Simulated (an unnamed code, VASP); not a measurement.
**SnSe2 in two plane-wave programs**

Wanted: the spread between two codes on one cell, functional and k mesh. The cell is taken from a series of runs on this material, whose earlier steps may have relaxed, scaled, displaced or heated it; both programs get it as it stands.

Main program and level: unnamed code; plane waves, with VASP 6.6.1 beside it; PBE.

### Step 1. The starting structure

The cell holds 3 atoms: 1 Sn and 2 Se. Cell: a = 3.718 Å, b = 3.718 Å, c = 30.460 Å, α = 90.0°, β = 90.0°, γ = 120.0°. Vacuum lies along c.

### Step 2. VASP: zone-centre phonons, PBE, pair 1

Second derivatives magnify differences that forces hide, and they need a tight electronic threshold.

Lines of VASP's logs that name or quote its potential files are left out.

INCAR reads:

```
SYSTEM = SnSe2
PREC = Accurate
ENCUT = 500
EDIFF = 1E-08
NELM = 120
ISMEAR = 0
SIGMA = 0.1
LREAL = .FALSE.
ALGO = Normal
GGA = PE
NBANDS = 19
LORBIT = 11
LWAVE = .FALSE.
LCHARG = .FALSE.
ISIF = 2
LDIPOL = .TRUE.
IDIPOL = 3
DIPOL = 0.5 0.5 0.328
LVHAR = .TRUE.
IBRION = 8
LASPH = .TRUE.
GGA_COMPAT = .FALSE.
NELMDL = -8
KPAR = 2
```

POSCAR reads:

```
SnSe2
1.0
    3.7183109932      0.0000000000      0.0000000000
   -1.8591554966      3.2201517793      0.0000000000
    0.0000000000      0.0000000000     30.4600000000
Sn Se
1 2
Direct
    0.3333333333      0.6666666667      0.3282994091
    0.6666666667      0.3333333333      0.3852874605
    0.6666666667      0.3333333333      0.2713113576
```

KPOINTS reads:

```
Automatic mesh
0
Gamma
12 12 1
0 0 0
```

The projector-augmented-wave data sets are Sn_d and Se (PBE family, release 64).

On the command line:

```
$ mpirun -np 2 vasp_std
```

Numbers of over 12 decimals in the logs are rounded to 6 here.

The log of the run:

```text
[banner, memory and clock lines left out]
running    2 mpi-ranks, on    1 nodes
 distrk:  each k-point on    1 cores,    2 groups
 distr:  one band on    1 cores,    1 groups

 POSCAR found type information on POSCAR SnSe
 POSCAR found :  2 types and       3 ions
 LDA part: xc-table for (Slater+PW92), standard interpolation
 POSCAR, INCAR and KPOINTS ok, starting setup
 FFT: planning ... GRIDC
 FFT: planning ... GRID_SOFT
 FFT: planning ... GRID
 WAVECAR not read
 entering main loop
       N       E                     dE             d eps       ncg     rms          rms(c)
DAV:   1     0.175246445481E+03    0.17525E+03   -0.10271E+04   866   0.993E+02
DAV:   2     0.928758778416E+01   -0.16596E+03   -0.16056E+03   992   0.217E+02
DAV:   3    -0.108747332850E+02   -0.20162E+02   -0.19825E+02   954   0.873E+01
DAV:   4    -0.113976279253E+02   -0.52289E+00   -0.52201E+00   944   0.170E+01
DAV:   5    -0.114100205680E+02   -0.12393E-01   -0.12392E-01  1056   0.277E+00
DAV:   6    -0.114102100661E+02   -0.18950E-03   -0.18950E-03   993   0.279E-01
DAV:   7    -0.114102203361E+02   -0.10270E-04   -0.10270E-04  1115   0.519E-02
DAV:   8    -0.114102204276E+02   -0.91423E-07   -0.90803E-07  1025   0.516E-03    0.475E+00
DAV:   9    -0.110743429411E+02    0.33588E+00   -0.78339E-01  1049   0.853E+00    0.305E+00
DAV:  10    -0.110487605989E+02    0.25582E-01   -0.23889E-01   816   0.288E+00    0.582E-01
DAV:  11    -0.110464723667E+02    0.22882E-02   -0.23303E-02   915   0.139E+00    0.308E-01
DAV:  12    -0.110466686074E+02   -0.19624E-03   -0.21337E-03   805   0.310E-01    0.762E-02
DAV:  13    -0.110467056393E+02   -0.37032E-04   -0.19183E-04   995   0.106E-01    0.391E-02
DAV:  14    -0.110467582468E+02   -0.52608E-04   -0.79339E-05   775   0.482E-02    0.114E-02
[...]
DAV:  21    -0.110468740843E+02   -0.19434E-05   -0.24114E-08   812   0.908E-04    0.661E-04
DAV:  22    -0.110468758484E+02   -0.17641E-05   -0.20945E-08   742   0.677E-04    0.256E-04
DAV:  23    -0.110468769484E+02   -0.11000E-05   -0.25132E-08   771   0.414E-04    0.323E-04
DAV:  24    -0.110468773085E+02   -0.36014E-06   -0.10995E-09   783   0.218E-04    0.153E-04
DAV:  25    -0.110468777172E+02   -0.40872E-06   -0.28995E-09   642   0.185E-04    0.812E-05
DAV:  26    -0.110468778750E+02   -0.15775E-06    0.46410E-11   785   0.130E-04    0.822E-05
DAV:  27    -0.110468779297E+02   -0.54674E-07    0.12231E-09   726   0.788E-05    0.365E-05
DAV:  28    -0.110468779360E+02   -0.63051E-08    0.17078E-09   659   0.449E-05
   1 F= -.11046878E+02 E0= -.11044736E+02  d E =-.428402E-02
 Linear response reoptimize wavefunctions to high precision
DAV:   1    -0.110468779406E+02   -0.46548E-08    0.17235E-09   709   0.279E-05
DAV:   2    -0.110468779406E+02    0.41837E-10    0.17375E-09   558   0.115E-05
DAV:   3    -0.110468779406E+02   -0.45475E-10    0.17370E-09   454   0.679E-06
 Linear response DOF=           4
 Linear response progress:
  Degree of freedom:   1/  4
       N       E                     dE             d eps       ncg     rms          rms(c)
RMM:   1    -0.207321483723E+00   -0.20732E+00    0.83893E-01  3311   0.138E+01
RMM:   2    -0.212468207383E+00   -0.51467E-02   -0.15028E-02  4970   0.949E-01    0.687E-02
RMM:   3    -0.212363705671E+00    0.10450E-03   -0.13815E-03  5291   0.248E-01    0.359E-02
RMM:   4    -0.212098286930E+00    0.26542E-03   -0.12065E-04  5533   0.840E-02    0.188E-02
RMM:   5    -0.211949666350E+00    0.14862E-03   -0.22409E-05  5338   0.339E-02    0.413E-03
RMM:   6    -0.211940871996E+00    0.87944E-05   -0.27939E-06  5914   0.135E-02    0.207E-03
RMM:   7    -0.211948298462E+00   -0.74265E-05   -0.35318E-07  5900   0.543E-03    0.276E-04
RMM:   8    -0.211947929330E+00    0.36913E-06    0.22167E-07  6175   0.225E-03    0.141E-04
RMM:   9    -0.211948912768E+00   -0.98344E-06    0.29007E-07  5937   0.988E-04    0.254E-05
RMM:  10    -0.211948917268E+00   -0.44996E-08    0.14674E-07  6296   0.434E-04    0.125E-05
RMM:  11    -0.211948935177E+00   -0.17909E-07    0.86912E-08  6207   0.196E-04    0.844E-06
RMM:  12    -0.211948917996E+00    0.17181E-07    0.35370E-08  6244   0.965E-05    0.178E-06
RMM:  13    -0.211948907425E+00    0.10571E-07    0.33111E-08  6242   0.458E-05    0.141E-06
RMM:  14    -0.211948891694E+00    0.15730E-07    0.13110E-08  5877   0.231E-05    0.111E-06
RMM:  15    -0.211948891392E+00    0.30230E-09    0.10762E-08  4631   0.116E-05    0.268E-07
 first order change of Fermi-energy  -0.14707E-04
 force on displaced ion       1 direction 1 :  -4.665  -0.000   0.000
 Linear response progress:
  Degree of freedom:   2/  4
       N       E                     dE             d eps       ncg     rms          rms(c)
RMM:   1    -0.267815282230E+00   -0.26782E+00    0.13086E+00   980   0.139E+01
RMM:   2    -0.271139104544E+00   -0.33238E-02   -0.36578E-02  1406   0.132E+00    0.537E-01
RMM:   3    -0.247051911383E+00    0.24087E-01   -0.61333E-02  1469   0.825E-01    0.472E-01
RMM:   4    -0.232808049663E+00    0.14244E-01   -0.74035E-03  1415   0.355E-01    0.118E-01
RMM:   5    -0.231448922078E+00    0.13591E-02   -0.27038E-03  1417   0.215E-01    0.549E-02
RMM:   6    -0.231467960700E+00   -0.19039E-04   -0.16712E-04  1496   0.595E-02    0.377E-02
RMM:   7    -0.231319570460E+00    0.14839E-03   -0.10829E-04  1372   0.465E-02    0.868E-03
RMM:   8    -0.231328843210E+00   -0.92728E-05   -0.37377E-05  1500   0.150E-02    0.409E-03
RMM:   9    -0.231376750937E+00   -0.47908E-04   -0.11101E-05  1321   0.983E-03    0.180E-03
RMM:  10    -0.231395945100E+00   -0.19194E-04   -0.65956E-06  1442   0.479E-03    0.112E-03
RMM:  11    -0.231412899812E+00   -0.16955E-04   -0.22171E-06  1420   0.382E-03    0.530E-04
RMM:  12    -0.231415499630E+00   -0.25998E-05   -0.64191E-06  1514   0.161E-03    0.367E-04
RMM:  13    -0.231417786445E+00   -0.22868E-05   -0.19167E-06  1415   0.152E-03    0.147E-04
RMM:  14    -0.231416443070E+00    0.13434E-05   -0.40359E-07  1491   0.675E-04    0.973E-05
RMM:  15    -0.231414926372E+00    0.15167E-05   -0.37363E-07  1466   0.516E-04    0.842E-05
RMM:  16    -0.231413141498E+00    0.17849E-05   -0.19274E-07  1478   0.210E-04    0.432E-05
RMM:  17    -0.231412556842E+00    0.58466E-06   -0.12893E-07  1465   0.122E-04    0.226E-05
RMM:  18    -0.231412196553E+00    0.36029E-06   -0.41387E-08  1423   0.676E-05    0.440E-06
RMM:  19    -0.231412167827E+00    0.28726E-07   -0.16131E-08  1504   0.214E-05    0.334E-06
RMM:  20    -0.231412162482E+00    0.53449E-08   -0.10985E-08  1361   0.211E-05    0.151E-06
 first order change of Fermi-energy   0.40424E+00
 force on displaced ion       1 direction 3 :   0.000  -0.000  -8.134
 Linear response progress:
  Degree of freedom:   3/  4
       N       E                     dE             d eps       ncg     rms          rms(c)
RMM:   1    -0.777047973518E-01   -0.77705E-01    0.56641E-02  6420   0.136E+00
RMM:   2    -0.775372165138E-01    0.16758E-03   -0.25570E-03  4743   0.290E-01    0.924E-02
RMM:   3    -0.778054486963E-01   -0.26823E-03   -0.21313E-04  5352   0.876E-02    0.485E-02
RMM:   4    -0.781875483809E-01   -0.38210E-03   -0.70388E-05  5403   0.487E-02    0.759E-03
RMM:   5    -0.782180077451E-01   -0.30459E-04   -0.57851E-06  5722   0.153E-02    0.343E-03
RMM:   6    -0.782140259265E-01    0.39818E-05   -0.60871E-07  5769   0.412E-03    0.144E-03
RMM:   7    -0.782194801278E-01   -0.54542E-05   -0.55396E-08  5720   0.143E-03    0.394E-04
RMM:   8    -0.782215832270E-01   -0.21031E-05   -0.12492E-07  5926   0.519E-04    0.955E-05
RMM:   9    -0.782215332447E-01    0.49982E-07    0.20932E-07  6130   0.183E-04    0.295E-05
RMM:  10    -0.782214494248E-01    0.83820E-07    0.19040E-08  6036   0.632E-05    0.103E-05
RMM:  11    -0.782214814446E-01   -0.32020E-07   -0.10868E-08  6227   0.220E-05    0.417E-06
RMM:  12    -0.782215211079E-01   -0.39663E-07   -0.52683E-09  5788   0.106E-05    0.168E-06
RMM:  13    -0.782215230961E-01   -0.19882E-08   -0.48547E-10  5274   0.311E-06    0.662E-07
 first order change of Fermi-energy  -0.16618E-04
 force on displaced ion       2 direction 1 :  -0.319   0.000  -0.001
 Linear response progress:
  Degree of freedom:   4/  4
       N       E                     dE             d eps       ncg     rms          rms(c)
RMM:   1    -0.135705712612E+00   -0.13571E+00    0.12069E-02  1720   0.178E+00
RMM:   2    -0.112580779158E+00    0.23125E-01   -0.13329E-02  1447   0.585E-01    0.202E-01
RMM:   3    -0.110459585591E+00    0.21212E-02   -0.72444E-03  1396   0.304E-01    0.161E-01
RMM:   4    -0.108960860785E+00    0.14987E-02   -0.83062E-04  1295   0.124E-01    0.444E-02
RMM:   5    -0.109010201582E+00   -0.49341E-04   -0.13678E-04  1401   0.531E-02    0.188E-02
RMM:   6    -0.109136826648E+00   -0.12663E-03   -0.19930E-05  1455   0.206E-02    0.831E-03
RMM:   7    -0.109245564848E+00   -0.10874E-03   -0.47336E-06  1353   0.935E-03    0.229E-03
RMM:   8    -0.109301051280E+00   -0.55486E-04   -0.16690E-06  1389   0.447E-03    0.116E-03
RMM:   9    -0.109336767048E+00   -0.35716E-04   -0.15446E-06  1376   0.299E-03    0.578E-04
RMM:  10    -0.109362409030E+00   -0.25642E-04   -0.11956E-06  1325   0.239E-03    0.331E-04
RMM:  11    -0.109365864089E+00   -0.34551E-05   -0.24515E-07  1504   0.923E-04    0.185E-04
RMM:  12    -0.109368511181E+00   -0.26471E-05   -0.59228E-07  1364   0.107E-03    0.924E-05
RMM:  13    -0.109367446863E+00    0.10643E-05   -0.67086E-07  1488   0.340E-04    0.621E-05
RMM:  14    -0.109366255035E+00    0.11918E-05   -0.29252E-07  1441   0.377E-04    0.263E-05
RMM:  15    -0.109365444779E+00    0.81026E-06    0.46331E-07  1395   0.125E-04    0.171E-05
RMM:  16    -0.109364569141E+00    0.87564E-06   -0.34913E-07  1401   0.900E-05    0.895E-06
RMM:  17    -0.109364259150E+00    0.30999E-06   -0.21536E-08  1447   0.461E-05    0.401E-06
RMM:  18    -0.109364129393E+00    0.12976E-06   -0.64026E-09  1437   0.267E-05    0.221E-06
RMM:  19    -0.109364160312E+00   -0.30919E-07    0.19227E-08  1444   0.131E-05    0.144E-06
RMM:  20    -0.109364234836E+00   -0.74525E-07    0.17897E-08  1301   0.911E-06    0.984E-07
RMM:  21    -0.109364289748E+00   -0.54912E-07   -0.49219E-09  1353   0.425E-06    0.645E-07
RMM:  22    -0.109364350116E+00   -0.60368E-07    0.57088E-09  1221   0.333E-06    0.240E-07
RMM:  23    -0.109364371810E+00   -0.21694E-07    0.43304E-09  1014   0.196E-06    0.128E-07
RMM:  24    -0.109364380573E+00   -0.87634E-08    0.33337E-09   810   0.125E-06    0.657E-08
 first order change of Fermi-energy   0.45796E+00
 force on displaced ion       2 direction 3 :  -0.000  -0.000 -10.353
 Linear response finished
```

OUTCAR, selected parts (step 2):

```text
ion  position               nearest neighbor table
   1  0.333  0.667  0.328-   2 2.76   2 2.76   2 2.76   3 2.76   3 2.76   3 2.76
   2  0.667  0.333  0.385-   1 2.76   1 2.76   1 2.76
   3  0.667  0.333  0.271-   1 2.76   1 2.76   1 2.76

  LATTYP: Found a hexagonal cell.
 ALAT       =     3.7183109932
 C/A-ratio  =     8.1918914410

 Subroutine GETGRP returns: Found 12 space group operations
 (whereof  6 operations were pure point group operations)

The static configuration has the point symmetry C_3v.
 The point group associated with its full space group is D_3h.

 Found     19 irreducible k-points:

   k-points           NKPTS =     19   k-points in BZ     NKDIM =     19   number of bands    NBANDS=     19

   dimension x,y,z NGX =    28 NGY =   28 NGZ =  224
   dimension x,y,z NGXF=    56 NGYF=   56 NGZF=  448

   ENCUT  =  500.0 eV  36.75 Ry    6.06 a.u.   6.78  6.78 55.54*2*pi/ulx,y,z

   NELECT =      26.0000    total number of electrons

 k-points in reciprocal lattice and weights: Automatic mesh
   0.00000000  0.00000000  0.00000000       0.007
   0.08333333 -0.00000000  0.00000000       0.042
   0.16666667 -0.00000000  0.00000000       0.042
   0.25000000 -0.00000000  0.00000000       0.042
   0.33333333 -0.00000000  0.00000000       0.042
   0.41666667  0.00000000  0.00000000       0.042
   0.50000000 -0.00000000  0.00000000       0.021
   0.08333333  0.08333333  0.00000000       0.042
   0.16666667  0.08333333  0.00000000       0.083
[...]
0.33333333  0.25000000  0.00000000       0.083
   0.33333333  0.33333333  0.00000000       0.014

 dipolmoment           0.000000      0.000000      0.000001 electrons x Angstroem

 average (electrostatic) potential at core
       1-110.7676       2 -61.2798       3 -61.2798

  Total        1.4899486      1.4899486      0.0449383      0.0000000      0.0000000     -0.0000000
  in kB        6.5453055      6.5453055      0.1974130      0.0000000      0.0000000     -0.0000000
  external PRESSURE =       4.4293413 kB  Pullay stress =       0.0000000 kB

  energy-cutoff  :      500.00
  volume of cell :      364.71
      direct lattice vectors                 reciprocal lattice vectors
     3.718310993  0.000000000  0.000000000     0.268939312  0.155272184  0.000000000
    -1.859155497  3.220151779  0.000000000     0.000000000  0.310544368  0.000000000
     0.000000000  0.000000000 30.460000000     0.000000000  0.000000000  0.032829941

 POSITION                                       TOTAL-FORCE (eV/Angst)
 -----------------------------------------------------------------------------------
     -0.00000      2.14677     10.00000        -0.000000      0.000000     -0.000000
      1.85916      1.07338     11.73586         0.000000      0.000000      0.016590
      1.85916      1.07338      8.26414         0.000000      0.000000     -0.016590
 -----------------------------------------------------------------------------------
    total drift:                                0.000000     -0.000000      0.000090

 Eigenvectors and eigenvalues of the dynamical matrix
 ----------------------------------------------------

   1 f  =    6.886898 THz    43.271657 2PiTHz  229.722194 cm-1    28.481909 meV
             X         Y         Z           dx          dy          dz
     -0.000000  2.146768 10.000000    -0.000000    0.000000   -0.614313
      1.859155  1.073384 11.735856     0.000000   -0.000000    0.557951
      1.859155  1.073384  8.264144     0.000000   -0.000000    0.557951

   2 f  =    5.937940 THz    37.309175 2PiTHz  198.068345 cm-1    24.557334 meV
             X         Y         Z           dx          dy          dz
     -0.000000  2.146768 10.000000    -0.000000    0.000000    0.000000
      1.859155  1.073384 11.735856     0.000000   -0.000000    0.707107
      1.859155  1.073384  8.264144     0.000000   -0.000000   -0.707107

   3 f  =    4.100343 THz    25.763212 2PiTHz  136.772704 cm-1    16.957646 meV
             X         Y         Z           dx          dy          dz
     -0.000000  2.146768 10.000000     0.000014   -0.755771    0.000000
      1.859155  1.073384 11.735856    -0.000009    0.463039    0.000000
      1.859155  1.073384  8.264144    -0.000009    0.463039    0.000000

   4 f  =    4.100343 THz    25.763212 2PiTHz  136.772704 cm-1    16.957646 meV
             X         Y         Z           dx          dy          dz
     -0.000000  2.146768 10.000000     0.755771    0.000014   -0.000000
      1.859155  1.073384 11.735856    -0.463039   -0.000009    0.000000
      1.859155  1.073384  8.264144    -0.463039   -0.000009   -0.000000

   5 f/i=    0.001323 THz     0.008315 2PiTHz    0.044142 cm-1     0.005473 meV
             X         Y         Z           dx          dy          dz
     -0.000000  2.146768 10.000000    -0.649993   -0.079493   -0.000000
      1.859155  1.073384 11.735856    -0.530459   -0.064874   -0.000000
      1.859155  1.073384  8.264144    -0.530459   -0.064874   -0.000000

   6 f/i=    0.001323 THz     0.008315 2PiTHz    0.044142 cm-1     0.005473 meV
             X         Y         Z           dx          dy          dz
     -0.000000  2.146768 10.000000     0.079493   -0.649993   -0.000000
      1.859155  1.073384 11.735856     0.064874   -0.530459   -0.000000
      1.859155  1.073384  8.264144     0.064874   -0.530459   -0.000000

   7 f/i=    1.360180 THz     8.546264 2PiTHz   45.370725 cm-1     5.625250 meV
             X         Y         Z           dx          dy          dz
     -0.000000  2.146768 10.000000    -0.000000   -0.000000    0.789062
      1.859155  1.073384 11.735856    -0.000000   -0.000000    0.434385
      1.859155  1.073384  8.264144    -0.000000   -0.000000    0.434385

   8 f/i=    2.287406 THz    14.372193 2PiTHz   76.299636 cm-1     9.459945 meV
             X         Y         Z           dx          dy          dz
     -0.000000  2.146768 10.000000    -0.000000    0.000000   -0.000000
      1.859155  1.073384 11.735856    -0.707107    0.000009   -0.000000
      1.859155  1.073384  8.264144     0.707107   -0.000009   -0.000000

   9 f/i=    2.287406 THz    14.372193 2PiTHz   76.299636 cm-1     9.459945 meV
             X         Y         Z           dx          dy          dz
     -0.000000  2.146768 10.000000     0.000000   -0.000000   -0.000000
      1.859155  1.073384 11.735856    -0.000009   -0.707107   -0.000000
      1.859155  1.073384  8.264144     0.000009    0.707107   -0.000000

 ELASTIC MODULI CONTR FROM IONIC RELAXATION (kBar)
 Direction    XX          YY          ZZ          XY          YZ          ZX
 --------------------------------------------------------------------------------
 XX         -47.4934    -38.5887   -136.6976     -0.0000      0.0000     -0.0000
 YY         -38.5887    -47.4934   -136.6976      0.0000      0.0000      0.0000
 ZZ        -136.6976   -136.6976   -434.1490     -0.0000      0.0000     -0.0000
 XY          -0.0000      0.0000     -0.0000     -4.4524      0.0000     -0.0000
 YZ          -0.0000      0.0000      0.0000      0.0000     -0.0000     -0.0000
 ZX          -0.0000      0.0000     -0.0000     -0.0000      0.0000      0.0000
 --------------------------------------------------------------------------------

 vacuum level on the upper side and lower side of the slab         2.154         2.154
```

Energies printed during the response cycles are not total energies of the cell.

### Going back: the dipole correction in a response run

The input of VASP's phonon run in step 2 combines linear response (IBRION = 8) with the dipole correction (LDIPOL). VASP doesn't warn of that, but in this version the combination can spoil the modes that move atoms along the normal. The modes show it: a free slab can be moved in any direction at no cost, so three of them must be zero, yet only two lie within 10 cm⁻¹ of zero.

The rerun leaves the dipole correction out. Changes to INCAR:

```diff
-LDIPOL = .TRUE.
-IDIPOL = 3
-DIPOL = 0.5 0.5 0.328
-LVHAR = .TRUE.
-KPAR = 2
+KPAR = 4
```

KPAR shares the k points among the ranks. Before and after:

| run | LDIPOL |
| --- | --- |
| first run | on |
| rerun | off |
| finite displacements | on |

The modes in cm⁻¹, with imaginary ones negative and each column sorted, so that a row need not be the same vibration throughout:

| no. | first run | rerun | finite displacements |
| --- | --- | --- | --- |
| 1 | -76.3 | -76.3 | -76.4 |
| 2 | -76.3 | -76.3 | -76.4 |
| 3 | -45.4 | 0.0 | -0.1 |
| 4 | 0.0 | 0.0 | -0.1 |
| 5 | 0.0 | 0.0 | 0.0 |
| 6 | 136.8 | 136.8 | 136.9 |
| 7 | 136.8 | 136.8 | 136.9 |
| 8 | 198.1 | 197.9 | 197.8 |
| 9 | 229.7 | 234.9 | 235.1 |

Finite displacements (IBRION = 6) are an independent check, and do work with the dipole correction. Row by row, the rerun and that check differ by at most 0.3 cm⁻¹. The first run was on 2 MPI ranks of Intel Xeon 6975P-C (Granite Rapids), shared host. The new runs used another build of VASP 6.6.1, on 4 MPI ranks of AMD EPYC (Zen 4) in a virtual machine, shared host.

Row by row, the first run and the rerun differ most at no. 3 (-45.4 against 0.0 cm⁻¹) and no. 9 (229.7 against 234.9 cm⁻¹). The new values replace the first ones. The other numbers above are still those of the first settings.

[end of part 1 of 2]

[Lines on the potential files, build, host, timing and source positions are cut from VASP's logs without a mark.]

[Logs are printed without paths, hosts, clocks, repeated set-up lines and the standing remarks that a program may print on its own settings, such as how far it seeks lower states.]

[Hosts, paths, dates, database ids (printed as entryN), source tags and the programs' standing remarks are cut or masked in the printed files.]

[VASP runs that did not converge can be left out without a line of their own.]
